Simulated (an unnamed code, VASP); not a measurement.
# AlN: VASP beside the unnamed code, part 2 of 2

Wanted: the spread between two codes on one cell, functional and k mesh. The cell is taken from a series of runs on this material, whose earlier steps may have relaxed, scaled, displaced or heated it; both programs get it as it stands.

VASP 6.6.1 and the unnamed code.

So far: Starting point; VASP: G0W0 gap, PBE0.

## 3. The unnamed code: G0W0 gap, PBE0

Level of this step: the unnamed code beside VASP: G0W0 on Kohn-Sham DFT, plane waves, PBE0 (unnamed code).

The unnamed code runs on its PAW soft_1 files.

The same cell, functional and mesh now go to the unnamed code, which takes its cutoff from its data sets.

Contents of input.yaml:

```yaml
crystal:
  lattice:
    - [0.0, 2.1839935596, 2.1839935596]
    - [2.1839935596, 0.0, 2.1839935596]
    - [2.1839935596, 2.1839935596, 0.0]
  atoms:
    - { symbol: Al, position: [0.0, 0.0, 0.0] }
    - { symbol: "N", position: [0.75, 0.75, 0.75] }
kpoints:
  mp_grid: { grid: [6, 6, 6] }
hamiltonian:
  xc: pbe0
  pseudopotentials: { kind: paw, paw: { folder: soft_1 } }
scf:
  occupations: { method: fixed }
gw:
  n_empty_bands: 62
  ecut_chi: 120
  qp_bands: [v2, c2]
  qp_kpoints: band_edges
  screening: { model: contour_deformation }
```

Launch:

```sh
dft run input.yaml --threads 3 --pin off --max-ram 92160MiB --backend cuda --events-out ev --progress --plain --runs-dir out --devices 1 --max-vram 13GiB
```

Numbers of over 12 decimals in the logs are rounded to 6 here.

The log of the run:

```text
GPUs: using 1 of 1 available (devices: 1).
Engine: dft, x86_64-unknown-linux-gnu
Pseudopotentials: kind: paw
Pseudopotential: Al, paw, valence charge 3, recommended cutoff 420 eV (normal), soft_1/Al.paw
Pseudopotential: N, paw, valence charge 5, recommended cutoff 420 eV (normal), soft_1/N.paw
Functional definition: PBE0
  parameter a = 0.25
  parameter kappa = 0.804
  parameter beta = 0.066725
  exchange = (1 - a)*pbe_x(kappa = kappa, mu = beta*pi^2/3) + a*exact_x
  correlation = pbe_c(beta = beta)
davidson cushion auto → on  (no smearing: the cushion is to keep the highest requested band from converging to the state above it; pin scf.eigensolver.cushion to override)
device memory: the entry about to start is reckoned to put 0.4 GiB on a device that reports 54.9 GiB free (of which the cap on the GPU budget leaves the run 13.0 GiB)
GPU FFT provider: cuFFT
GPU libraries: cuBLAS 13.8.2, cuFFT 12.4.0, cuSOLVER 12.3.4
Crystal: 2 atoms, lattice volume = 20.835 Å³
Basis set: ecut = 420 eV, 411 PW (Γ)
Bands: 8, of which v1, the nominal top of the filled ones, is band 4 counted from 1 (3 counted from 0)
Symmetry: 24 space group operations
Space group: F-43m (ITA 216), of the structure as read, at distance tolerance 2.8e-5 Å
k-points: 16 of 216 (time reversal used)
Non-local potential: Al, projectors of the file, l = 0: 2, l = 1: 2, l = 2: 1
Non-local potential: N, projectors of the file, l = 0: 2, l = 1: 2, l = 2: 1
PAW form: soft (Blöchl's): semilocal exchange-correlation on the pseudo side does not see the compensation charge
PAW frozen core: Al, regenerated for the run's functional, and the local potential with it (the file was generated under x = pbe(κ = 0.804, μ = 0.219515), c = pbe(β = 0.066725))
PAW frozen core: N, regenerated for the run's functional, and the local potential with it (the file was generated under x = pbe(κ = 0.804, μ = 0.219515), c = pbe(β = 0.066725))
PAW one-centre angular grid: Al, 110 points (default); XC on 64 Gauss nodes
PAW one-centre angular grid: N, 110 points (default); XC on 64 Gauss nodes
Initial density: superposition of atomic densities (chi_scale 0.1, normalization cell, long waves kept (reshape's long-wave potential 0.00 eV rms))
Initial wavefunctions: pseudopotential atomic-orbital guess
GPU buffer pool allocated for 13824 grid points (all kernels)
GPU transforms: local potential and band sums: pruned to the plane-wave sphere, on 24×24×24
Functional: x = pbe(κ = 0.804, μ = 0.219515), c = pbe(β = 0.066725), warm-up for x = 0.75 pbe(κ = 0.804, μ = 0.219515) + 0.25 exact, c = pbe(β = 0.066725)
SCF iter   1: F=—  HF=-925.658083 eV  |F-HF|=—  |Δ(HF+E_count)|=         —  Δρ=1.40e-1  dr2=4.95e0  ethr=1.00e-1  ⟨swp⟩=4.4  Hψ=502  notcnv=0
preconditioner: auto → none  [insulator: Δε(μ)=5.462 eV  Ē_g=16.583 eV  n_scr=0 (ndim 8)  ℏωp=23.0 eV  f_vac=0.000]
SCF iter   2: F=—  HF=-924.413590 eV  |F-HF|=—  |Δ(HF+E_count)|=    1.24e0  Δρ=7.69e-2  dr2=7.33e-1  ethr=6.19e-2  ⟨swp⟩=3.0  Hψ=356  notcnv=0
iter 3 solved again at ethr=7.27e-4 eV; its pass at ethr=9.17e-3 eV (dr2=5.81e-2 eV) is discarded
SCF iter   3: F=—  HF=-924.209244 eV  |F-HF|=—  |Δ(HF+E_count)|=   2.04e-1  Δρ=2.40e-2  dr2=5.82e-2  ethr=7.27e-4  ⟨swp⟩=2.1  Hψ=649  notcnv=0
SCF iter   4: F=-924.202084 eV  HF=-924.202671 eV  |F-HF|=5.87e-4  |Δ(HF+E_count)|=   6.57e-3  Δρ=2.77e-3  dr2=7.64e-4  ethr=7.27e-4  ⟨swp⟩=2.0  Hψ=320  notcnv=0
SCF 1 stopped early in 4 iterations: F = -924.202084 eV  dr2 = 7.64e-4
  greatest PAW one-centre occupation: 0.790 electrons in one spin orbital (limit 2), on the N atom at site 1 (counted from 0), in its partial waves of l = 0
device memory: the entry about to start is reckoned to put 1.1 GiB on a device that reports 55.0 GiB free (of which the cap on the GPU budget leaves the run 13.0 GiB)
GPU FFT provider: cuFFT
GPU libraries: cuBLAS 13.8.2, cuFFT 12.4.0, cuSOLVER 12.3.4
Initial density: handed on by an earlier stage of this run
Initial wavefunctions: those handed on with the density
GPU buffer pool allocated for 13824 grid points (all kernels)
GPU transforms: local potential and band sums: pruned to the plane-wave sphere, on 24×24×24
Functional: x = 0.75 pbe(κ = 0.804, μ = 0.219515) + 0.25 exact, c = pbe(β = 0.066725)
Exchange kernel: α = 0.2500, full range, Wigner–Seitz truncation, v(0) = 9449.3951 eV·Å³, q-mesh 6×6×6, nearest image of the exchange supercell L = 18.53 Å, pair-density grid 15×15×15, without the augmentation charges, whose exchange is taken in its separable form by FFT convolution over the k-point mesh (sized by the pseudopotential files, 18×18×18 at the most), smooth part of the exact exchange by density-matrix convolution in up to 980.0 MiB of GPU memory as planned if the GPU has room (build and FFT work areas not counted)
Frozen-core exchange: fock
[...]
SCF iter   4: F=—  HF=-924.901400 eV  |F-HF|=—  |Δ(HF+E_count)|=   3.03e-5  Δρ=6.32e-5  dr2=8.64e-6  ethr=1.35e-6  ⟨swp⟩=2.0  Hψ=320  notcnv=0
SCF iter   5: F=-924.901457 eV  HF=-924.901457 eV  |F-HF|=2.61e-7  |Δ(HF+E_count)|=   5.77e-5  Δρ=9.47e-5  dr2=1.34e-6  ethr=1.09e-8  ⟨swp⟩=4.0  Hψ=531  notcnv=0
SCF 2 stopped early in 5 iterations: F = -924.901457 eV  dr2 = 1.34e-6
hybrid outer 1: dexx = +3.938e-3 eV, tail = 7.03e-6 eV
GPU FFT provider: cuFFT
[...]
NSCF: frozen V_eff on 1 k-points
device memory: the entry about to start is reckoned to put 0.3 GiB on a device that reports 48.1 GiB free (of which the cap on the GPU budget leaves the run 13.0 GiB)
NSCF: frozen V_eff on 1 k-points
hybrid SCF converged: 2 outer / 7 inner (+4 warm-up), last move |dexx| = 3.79e-8 eV, tail = 2.35e-8 eV
Stability not checked: this state was not tested for a lower state beside it, because the functional holds exact exchange (a hybrid, or Hartree-Fock), whose exchange loop this test does not read (fock_operator; see scf.lower_state_search)
Free energy (F): -924.901451 eV
Frozen-core exchange: fock
Harris-Foulkes:  -924.901451 eV  (|F-HF|=5.49e-9)
Internal energy: -924.901451 eV  (E = F + TS)
E sigma→0 (E₀):  -924.901451 eV
Fermi energy:    5.646226 eV
--- Per-component energies (eV) ---
  E_band       = 0.801676
  E_kinetic    = 157.239658
  E_local      = -209.001024  (includes V_loc(G=0)·N_el)
  E_nonlocal   = 43.662768
  E_hartree    = 77.478161
  E_xc         = -76.856766
  E_vxc        = -83.117180  (∫ρ·V_xc dr)
  E_exx        = -21.236196  (= α·E_x^exact, valence–valence)
  E_paw        = -599.519810  (= ΣΔE_a)
  E_vpaw       = -20.466771  (= ΣTr[D̂ρ^β])
  E_aug_tail   = 0.000830  (compensation charges beyond the density's cutoff)
  E_ewald      = -296.603555
  E_core_change = -0.065517  (= ΣΔE_core)
  E_smearing   = -0.000000  (= −TS)
  E_closure    = -0.000000  (closes the sum)
  Σ components = -924.901451   (vs F -924.901451, Δ=0.00e0)
--- Band table (eV; the first three rows and the last of 16) ---
  k-point 0: bands = ["-10.8192", "5.6462", "5.6462", "5.6462", "11.9356", "20.7212"]
  k-point 1: bands = ["-10.3956", "3.6709", "5.5003", "5.5003", "13.4445", "19.8010"]
  k-point 2: bands = ["-9.3490", "0.7134", "5.2365", "5.2365", "14.9390", "18.5767"]
  k-point 15: bands = ["-7.9314", "0.9609", "2.6255", "2.9760", "12.9755", "18.3288"]
  guard bands above this table: 2 of the run's 8 bands. The solve was not asked for them (output.publish_guard_bands: true or output.eigenvalues: true publishes all)
--- G₀W₀: contour deformation, 6 samples at zero and on the imaginary axis and 3 off it, 216 q-points, 62 empty bands' worth ---
  eigenvalues of the whole cell's RPA ε∞ on this k-mesh (on a slab, of 1 + 4πα/V) = 3.4929, 3.4929, 3.4929; static W/v taken at q = 0 is 0.286292
  bands read: the sum over 66 bands ends inside a degenerate multiplet in 4 slots, whose members it reads at an even weight; the widest, k=0: bands 65 to 67 (counted from 1) at 2/3 each
  gw.qp_kpoints: band_edges: 9 of 16 stored k-points solved, in 1 pass; an edge of the gap read off the rows below is read off those points alone
    valence top: of the k-points left out ik 4 came nearest to being solved in a further pass, in band 3 (counted from 1, as in the quasiparticle table): it holds the edge there only if its correction is more favourable than any solved in that band by at least 0.567 eV; those differ by 0.166 eV
    conduction bottom: of the k-points left out ik 15 came nearest to being solved in a further pass, in band 5 (counted from 1, as in the quasiparticle table): it holds the edge there only if its correction is more favourable than any solved in that band by at least 2.040 eV; those differ by 0.287 eV
    ik  band        ε_KS         Σx   Σc(E_QP)       V_xc       Z   E_QP_lin       E_QP  E_QP is
     0     3      5.6462   -21.7433     2.8308   -18.9394  0.8168     5.6732     5.6732  root
     0     4      5.6462   -21.7433     2.8308   -18.9394  0.8168     5.6732     5.6732  root
     0     5     11.9356    -9.4090    -3.6596   -13.4388  0.8458    12.3064    12.3058  root
     0     6     20.7212    -6.4307    -4.6719   -11.5038  0.8393    21.1236    21.1225  root
     1     3      5.5003   -21.7374     2.8563   -18.8992  0.8163     5.5184     5.5184  root
     1     4      5.5003   -21.7374     2.8563   -18.8992  0.8163     5.5184     5.5184  root
     1     5     13.4445    -9.6329    -3.8047   -13.8443  0.8390    13.8520    13.8511  root
     1     6     19.8010    -6.7583    -4.6642   -11.8117  0.8337    20.1916    20.1903  root
     2     3      5.2365   -21.7477     2.9062   -18.8436  0.8153     5.2386     5.2386  root
     2     4      5.2365   -21.7477     2.9062   -18.8436  0.8153     5.2386     5.2386  root
     2     5     14.9390    -8.3577    -4.1115   -12.8457  0.8415    15.3164    15.3156  root
     2     6     18.5767    -7.1591    -4.8164   -12.3289  0.8150    18.9313    18.9300  root
     3     3      5.1172   -21.7594     2.9292   -18.8249  0.8148     5.1118     5.1118  root
     3     4      5.1172   -21.7594     2.9292   -18.8249  0.8148     5.1118     5.1118  root
     3     5     15.2996    -7.6979    -4.1097   -12.1590  0.8500    15.6517    15.6510  root
     3     6     18.0557    -7.0929    -4.9443   -12.3540  0.8046    18.3735    18.3724  root
     7     3      3.6708   -20.9919     3.0812   -17.8183  0.8100     3.5783     3.5784  root
     7     4      5.0846   -21.7140     2.9232   -18.7826  0.8149     5.0763     5.0763  root
     7     5     15.9760    -7.1054    -4.3663   -11.7856  0.8300    16.2906    16.2899  root
     7     6     16.8247    -6.9959    -4.3116   -11.6354  0.8443    17.1533    17.1526  root
     8     3      4.3361   -21.1755     2.9920   -18.1200  0.8129     4.2726     4.2727  root
     8     4      5.4995   -21.8374     2.8654   -18.9943  0.8161     5.5218     5.5218  root
     8     5     14.9147    -9.2338    -4.0988   -13.7541  0.8313    15.3373    15.3362  root
     8     6     18.9116    -5.9960    -4.6544   -10.9301  0.8331    19.1921    19.1914  root
[...]
10     3      2.9165   -20.5384     3.1497   -17.2491  0.8072     2.7769     2.7771  root
    10     4      4.0123   -21.3073     3.0690   -18.1507  0.8113     3.9248     3.9248  root
    10     5     12.3853    -6.1254    -3.7522   -10.0615  0.8533    12.5695    12.5693  root
    10     6     17.6008    -6.4646    -4.2378   -11.0432  0.8503    17.9423    17.9416  root
    12     3      3.7101   -21.2350     3.1153   -18.0122  0.8100     3.6026     3.6027  root
    12     4      3.7101   -21.2350     3.1153   -18.0122  0.8100     3.6026     3.6027  root
    12     5     10.9353    -5.6395    -3.6084    -9.3827  0.8597    11.0702    11.0701  root
    12     6     16.4942    -5.9374    -4.0844   -10.3049  0.8603    16.7776    16.7771  root
```

It took 19 s on 1 × NVIDIA H100 80GB HBM3 (shared by up to 6 runs) with 3 threads of AMD EPYC 7R13 (Zen 3), shared host; peak memory 1.2 GiB.

## 4. Comparison

Known differences besides the potentials themselves: exact exchange at q = 0 is treated differently, which shows on coarse meshes; VASP keeps PBE cores, the unnamed code makes them for the functional; fixed occupations in the unnamed code, narrow Gaussian smearing in VASP; the cutoff is 420 eV in the unnamed code and 450 eV in VASP; the unnamed code integrates over frequency by contour deformation, VASP on a grid of NOMEGA points; the unnamed code's G0W0 levels solve the quasiparticle equation, VASP's are linearised. Total energies have different zeros and are not compared.

The two programs side by side:

```
                   quantity  unnamed  VASP  difference
  G0W0 gap on the mesh (eV)    5.40  5.37       +0.02
Kohn-Sham gap under it (eV)    5.29  5.30       -0.01
```

## 5. Results

* difference in G0W0 gap on the mesh (G0W0 gap, PBE0): 0.024 eV

The difference in G0W0 gap on the mesh is 0.024 eV (G0W0 gap, PBE0). How closely two codes agree says nothing of how well the functional describes the real material.

[Lines on the potential files, build, host, timing and source positions are cut from VASP's logs without a mark.]

[Logs are printed without paths, hosts, clocks, repeated set-up lines and the standing remarks that a program may print on its own settings, such as how far it seeks lower states.]

[Hosts, paths, dates, database ids (printed as entryN), source tags and the programs' standing remarks are cut or masked in the printed files.]
